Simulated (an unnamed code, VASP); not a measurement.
# SiTe2 in two plane-wave programs, part 2 of 2

Aim: how closely do two programs agree when they are given the same cell, functional and k mesh? The cell is taken from a series of runs on this material, whose earlier steps may have relaxed, scaled, displaced or heated it; both programs get it as it stands.

VASP 6.6.1 and the unnamed code.

So far: The starting structure; VASP: zone-centre phonons, PBEsol.

**3. The unnamed code: zone-centre phonons, PBEsol**

Level of this step: the unnamed code beside VASP: Kohn-Sham DFT, plane waves, PBEsol (unnamed code).

The unnamed code runs on its PAW soft_1 files.

The same cell, functional, mesh and smearing now go to the unnamed code, which takes its cutoff from its data sets.

The input, input.yaml:

```yaml
crystal:
  lattice:
    - [3.9265861849, 0.0, 0.0]
    - [-1.9632930925, 3.4005233863, 0.0]
    - [0.0, 0.0, 30.424]
  atoms:
    - { symbol: Si, position: [0.0, 0.0, 0.328687878] }
    - { symbol: Te, position: [0.3333333333, 0.6666666667, 0.3803617585] }
    - { symbol: Te, position: [0.6666666667, 0.3333333333, 0.2770139975] }
  periodic: [true, true, false]
kpoints:
  mp_grid: { grid: [15, 15, 1] }
hamiltonian:
  xc: pbesol
  pseudopotentials: { kind: paw, paw: { folder: soft_1 }, xc_functional: pbe }
scf:
  occupations: { method: methfessel_paxton, width: 0.2 }
output:
  eigenvalues: true
phonons:
  method: dfpt
```

Launch:

```
$ dft run input.yaml --threads 8 --pin off --max-ram 16384MiB --backend cpu --events-out ev --progress --plain --runs-dir out
```

Numbers of over 12 decimals in the logs are rounded to 6 here.

The program printed:

```text
Warning: crystal.symmetry: narrowed to the stabiliser of the run's FFT grids — unitary ops 12 → 6. A phonons.method: dfpt run fills in the rows of the dynamical matrix that it does not solve by its symmetry operations, which is exact only for operations that map its FFT grids onto themselves: filled in by any other, the frequencies could depend on the order in which like atoms are typed, or, by more than the grids' own error, on where the crystal sits among the grids' points. Excluded: 6 operations. The run can therefore solve more perturbations, solve them on more k-points, or both, and cost more. [rest of the remark cut]
Engine: dft, aarch64-unknown-linux-gnu
Pseudopotentials: kind: paw
Pseudopotential: Si, paw, valence charge 4, recommended cutoff 420 eV (normal), soft_1/Si.paw
Pseudopotential: Te, paw, valence charge 16, recommended cutoff 420 eV (normal), soft_1/Te.paw
Functional definition: PBEsol
  exchange = pbesol_x
  correlation = pbesol_c
Crystal: 3 atoms, lattice volume = 406.235 Å³
Basis set: ecut = 420 eV, 8069 PW (Γ), exchange–correlation on 54×54×432 points (8 copies of the dense FFT grid, shifted against one another)
Bands: 22, of which v1, the nominal top of the filled ones, is band 18 counted from 1 (17 counted from 0)
Symmetry: 12 space group operations
k-points: 64 of 225 (irreducible under 2 space group operations, time reversal used)
Non-local potential: Si, projectors of the file, l = 0: 2, l = 1: 2, l = 2: 1
Non-local potential: Te, projectors of the file, l = 0: 2, l = 1: 2, l = 2: 2, l = 3: 1
PAW form: soft (Blöchl's): semilocal exchange-correlation on the pseudo side does not see the compensation charge
PAW frozen core: Si, regenerated for the run's functional, and the local potential with it (the file was generated under x = pbe(κ = 0.804, μ = 0.219515), c = pbe(β = 0.066725))
PAW frozen core: Te, regenerated for the run's functional, and the local potential with it (the file was generated under x = pbe(κ = 0.804, μ = 0.219515), c = pbe(β = 0.066725))
PAW one-centre angular grid: Si, 110 points (default); XC on 64 Gauss nodes
PAW one-centre angular grid: Te, 590 points (default); XC on 64 Gauss nodes
Initial density: superposition of atomic densities (neutral atoms: chi_scale 0, normalization atom)
Initial wavefunctions: pseudopotential atomic-orbital guess
Functional: x = pbesol(κ = 0.804, μ = 0.123457), c = pbesol(β = 0.046)
iter 1 solved again at ethr=1.06e-3 eV; its pass at ethr=3.10e-3 eV (dr2=3.82e-1 eV) is discarded
SCF iter   1: F=—  HF=-14424.487918 eV  |F-HF|=—  |Δ(HF+E_count)|=         —  Δρ=9.26e-3  dr2=3.91e-1  ethr=1.06e-3  ⟨swp⟩=1.6  Hψ=13562  notcnv=0
preconditioner: auto → LDOS  [metal: Δε(μ)=0.020 eV  Ē_g=8.207 eV  σ=0.200 eV  W_gap=0.09  n_scr=16 (ndim 8)  ℏωp=7.4 eV  f_vac=0.750  D(μ)=1.70/eV (n_scr^D=8)  β→1.0]
SCF iter   2: F=—  HF=-14424.410416 eV  |F-HF|=—  |Δ(HF+E_count)|=   7.75e-2  S|Δr|=    0.00e0  Δρ=2.25e-3  dr2=4.52e-2  ethr=1.06e-3  ⟨swp⟩=3.2  Hψ=2631  notcnv=0
SCF iter   3: F=—  HF=-14424.407494 eV  |F-HF|=—  |Δ(HF+E_count)|=   2.92e-3  S|Δr|=    0.00e0  Δρ=1.15e-3  dr2=1.22e-2  ethr=1.26e-4  ⟨swp⟩=3.3  Hψ=3336  notcnv=0
SCF iter   4: F=—  HF=-14424.404886 eV  |F-HF|=—  |Δ(HF+E_count)|=   2.61e-3  S|Δr|=    0.00e0  Δρ=2.69e-4  dr2=7.59e-4  ethr=3.39e-5  ⟨swp⟩=3.2  Hψ=2876  notcnv=0
SCF iter   5: F=—  HF=-14424.404757 eV  |F-HF|=—  |Δ(HF+E_count)|=   1.28e-4  S|Δr|=    0.00e0  Δρ=6.06e-5  dr2=3.41e-5  ethr=2.11e-6  ⟨swp⟩=3.4  Hψ=3102  notcnv=0
SCF iter   6: F=—  HF=-14424.404752 eV  |F-HF|=—  |Δ(HF+E_count)|=   5.56e-6  S|Δr|=    0.00e0  Δρ=1.40e-5  dr2=8.79e-7  ethr=9.48e-8  ⟨swp⟩=4.0  Hψ=3404  notcnv=0
SCF iter   7: F=—  HF=-14424.404796 eV  |F-HF|=—  |Δ(HF+E_count)|=   4.39e-5  S|Δr|=    0.00e0  Δρ=2.29e-6  dr2=2.78e-8  ethr=2.44e-9  ⟨swp⟩=3.0  Hψ=2954  notcnv=0
SCF iter   8: F=—  HF=-14424.404796 eV  |F-HF|=—  |Δ(HF+E_count)|=   7.84e-8  S|Δr|=    0.00e0  Δρ=4.00e-7  dr2=5.02e-10  ethr=7.72e-11  ⟨swp⟩=4.0  Hψ=3627  notcnv=0
SCF iter   9: F=—  HF=-14424.404796 eV  |F-HF|=—  |Δ(HF+E_count)|=   7.89e-9  S|Δr|=    0.00e0  Δρ=5.29e-8  dr2=1.29e-11  ethr=1.39e-12  ⟨swp⟩=3.4  Hψ=3144  notcnv=0
SCF iter  10: F=-14424.404796 eV  HF=-14424.404796 eV  |F-HF|=2.55e-11  |Δ(HF+E_count)|=  4.87e-10  S|Δr|=    0.00e0  Δρ=7.14e-9  dr2=1.23e-13  ethr=1.00e-12  ⟨swp⟩=14.1  Hψ=10515  notcnv=0
SCF 1 converged in 10 iterations: F = -14424.404796 eV  dr2 = 1.23e-13
  greatest PAW one-centre occupation: 0.998 electrons in one spin orbital (limit 2), on the Te atom at site 2 (counted from 0), in its partial waves of l = 2
DFPT response loops at Γ: preconditioner auto → none (partly filled bands, converged f_vac=0.754); β = 0.50; Broyden in place of MSR1
SCF converged after 10 iterations
Stability not checked: this state was not tested for a lower state beside it, because cold or Methfessel-Paxton smearing, or corrected tetrahedra, fill the levels in a way that the test cannot read (fill_not_monotonic; see scf.lower_state_search)
Free energy (F): -14424.404796 eV
Harris-Foulkes:  -14424.404796 eV  (|F-HF|=2.55e-11)
Internal energy: -14424.405184 eV  (E = F + TS)
E sigma→0 (E₀):  -14424.404893 eV
Entropy (-TS):   0.000389 eV (0.130 meV/atom)
Fermi energy:    -5.324119 eV
Step filling:    the computed levels leave a gap of 0.0384 eV = 0.2 smearing widths at the electron count; against every level under it full and every level over it empty, smearing changes F+E_penalty+E_count by -0.097 meV and its σ→0 estimate by -0.194 meV
--- Per-component energies (eV) ---
  E_band       = -994.517017
  E_kinetic    = 383.981915
  E_local      = -54321.569861  (includes V_loc(G=0)·N_el)
  E_nonlocal   = 157.226058
  E_hartree    = 26914.455282
  E_xc         = -297.745257
  E_vxc        = -250.007551  (∫ρ·V_xc dr)
  E_paw        = -9683.964581  (= ΣΔE_a)
  E_vpaw       = -793.058337  (= ΣTr[D̂ρ^β])
  E_aug_tail   = 0.000210  (compensation charges beyond the density's cutoff)
  E_ewald      = 22422.429866
  E_core_change = 0.781183  (= ΣΔE_core)
  E_smearing   = 0.000389  (= −TS)
  E_closure    = -0.000000  (closes the sum)
  Σ components = -14424.404796   (vs F -14424.404796, Δ=0.00e0)
--- Band table (eV; the first three rows and the last of 64) ---
  k-point 0: bands = [... 14 lower, -6.0101, -6.0101, -5.4308, -5.4308, -4.3717, -2.6914, -2.0989, -2.0989]
  k-point 1: bands = [... 14 lower, -6.4743, -6.2501, -5.6989, -5.2895, -3.9354, -2.4191, -2.1416, -2.0365]
  k-point 2: bands = [... 14 lower, -6.6637, -6.4792, -6.2871, -5.1690, -3.5634, -2.4483, -1.8301, -1.4274]
  k-point 63: bands = [... 14 lower, -8.8141, -7.9459, -6.7908, -5.7355, -4.0253, -1.9698, -0.7674, -0.3326]
--- Phonons (Γ-DFPT): 6 representative perturbations + reference, on 64 of 225 k-points (Σ response iterations 22) ---
  ASR residual: 2.068e-5 → 0.000e0 eV/Å²; symmetrization residual: 1.308e-5 eV/Å²
  The last average, over the group as it would stand without the narrowing to the FFT grids, took up to 1.508e-6 eV/Å² of the zone centre's force constants
  ASR residual per site (eV/Å²): 2.07e-5 1.05e-5 7.78e-6
  Γ frequencies (cm⁻¹): 0.00 0.00 0.00 71.61 71.61 137.99 183.91 183.91 305.09
  non-analytic LO–TO correction: not included (Born effective charges unavailable; polar crystals: no LO–TO splitting at Γ)
```

Elapsed: 49 s, on 8 threads of Arm Neoverse V2, shared host; peak memory 2.2 GiB.

In the SCF lines HF is the Harris–Foulkes energy and dr2 the Hartree energy of the density residual, in eV; the loop may stop once dr2 is under the threshold and the program's other checks hold. Hψ counts applications of the Hamiltonian.

**4. Comparison**

Known differences besides the potentials themselves: the unnamed code cuts the interaction across the vacuum, VASP repeats the sheet with a dipole correction (LDIPOL); the data sets hold 36 valence electrons in the unnamed code (on its PAW soft_1 files) and 16 in VASP; the cutoff is 420 eV in the unnamed code and 500 eV in VASP; the unnamed code makes its cores anew for this functional, VASP keeps those of its PBE data sets. Total energies have different zeros and are not compared.

Both answers:

| quantity | unnamed code | VASP | difference |
| --- | --- | --- | --- |
| frequency 1 of the sorted lists (cm⁻¹) | 0.0 | -82.7 | +82.7 |

That frequency is where the two lists differ most. Here are all the zone-centre modes by rising frequency (cm⁻¹; imaginary ones negative). Three are rigid translations and should lie at zero:

| program | modes |
| --- | --- |
| unnamed code | 0.0, 0.0, 0.0, 71.6, 71.6, 138.0, 183.9, 183.9, 305.1 |
| VASP | -82.7, -0.2, -0.2, 72.2, 72.2, 138.6, 186.9, 186.9, 278.7 |

Not compared: the zone-centre modes one by one (VASP has an acoustic mode far from zero). Where the cell holds vacuum, a pressure given here is an average over it and none of the material.

**5. Summary of results**

- difference in frequency 1 of the sorted lists (zone-centre phonons, PBEsol): 83 cm⁻¹

In words: The difference in frequency 1 of the sorted lists is 83 cm⁻¹ (zone-centre phonons, PBEsol). The data sets hold unlike numbers of valence electrons (36 in the unnamed code and 16 in VASP), so part of the differences may come from the potentials. What causes the difference of the zone-centre phonons, PBEsol pair stays open here. How closely two codes agree says nothing of how well the functional describes the real material.

**A fault in the set-up: the dipole correction in a response run**

The run discussed here is from an earlier part, so its input isn't shown above.

The input of VASP's phonon run of SiTe2 at PBEsol combines linear response (IBRION = 8) with the dipole correction (LDIPOL). VASP doesn't warn of that, but in this version the combination can spoil the modes that move atoms along the normal. The modes show it: a free slab can be moved in any direction at no cost, so three of them must be zero, yet only two lie within 10 cm⁻¹ of zero.

The rerun leaves the dipole correction out. Changes to INCAR:

```diff
-LDIPOL = .TRUE.
-IDIPOL = 3
-DIPOL = 0.5 0.5 0.329
-LVHAR = .TRUE.
-KPAR = 2
+KPAR = 8
```

KPAR shares the k points among the ranks. Before and after:

| run | LDIPOL |
| --- | --- |
| first run | on |
| rerun | off |
| finite displacements | on |

The modes in cm⁻¹, with imaginary ones negative and each column sorted, so that a row need not be the same vibration throughout:

| no. | first run | rerun | finite displacements | unnamed code, unchanged |
| --- | --- | --- | --- | --- |
| 1 | -82.7 | -0.2 | 0.0 | 0.0 |
| 2 | -0.2 | -0.2 | 0.0 | 0.0 |
| 3 | -0.2 | 0.0 | 0.0 | 0.0 |
| 4 | 72.2 | 72.2 | 72.4 | 71.6 |
| 5 | 72.2 | 72.2 | 72.4 | 71.6 |
| 6 | 138.6 | 138.6 | 138.5 | 138.0 |
| 7 | 186.9 | 186.9 | 186.8 | 183.9 |
| 8 | 186.9 | 186.9 | 186.8 | 183.9 |
| 9 | 278.7 | 306.6 | 306.6 | 305.1 |

Finite displacements (IBRION = 6) are an independent check, and do work with the dipole correction. Row by row, the rerun and that check differ by at most 0.2 cm⁻¹. The first run was on 2 MPI ranks of Intel Xeon Platinum 8259CL at 2.50GHz (Skylake/Cascade Lake), shared host. The new runs used another build of VASP 6.6.1, on 8 MPI ranks of AMD EPYC (Zen 4) in a virtual machine, shared host.

Row by row, the first run and the rerun differ most at no. 1 (-82.7 against -0.2 cm⁻¹) and no. 9 (278.7 against 306.6 cm⁻¹). Row by row, the rerun and the unnamed code differ by at most 3.1 cm⁻¹. These values supersede the first ones. Other numbers and conclusions above still rest on the first settings, and may be off too.

[Lines on the potential files, build, host, timing and source positions are cut from VASP's logs without a mark.]

[Logs are printed without paths, hosts, clocks, repeated set-up lines and the standing remarks that a program may print on its own settings, such as how far it seeks lower states.]

[Hosts, paths, dates, database ids (printed as entryN), source tags and the programs' standing remarks are cut or masked in the printed files.]

[VASP runs that did not converge can be left out without a line of their own.]
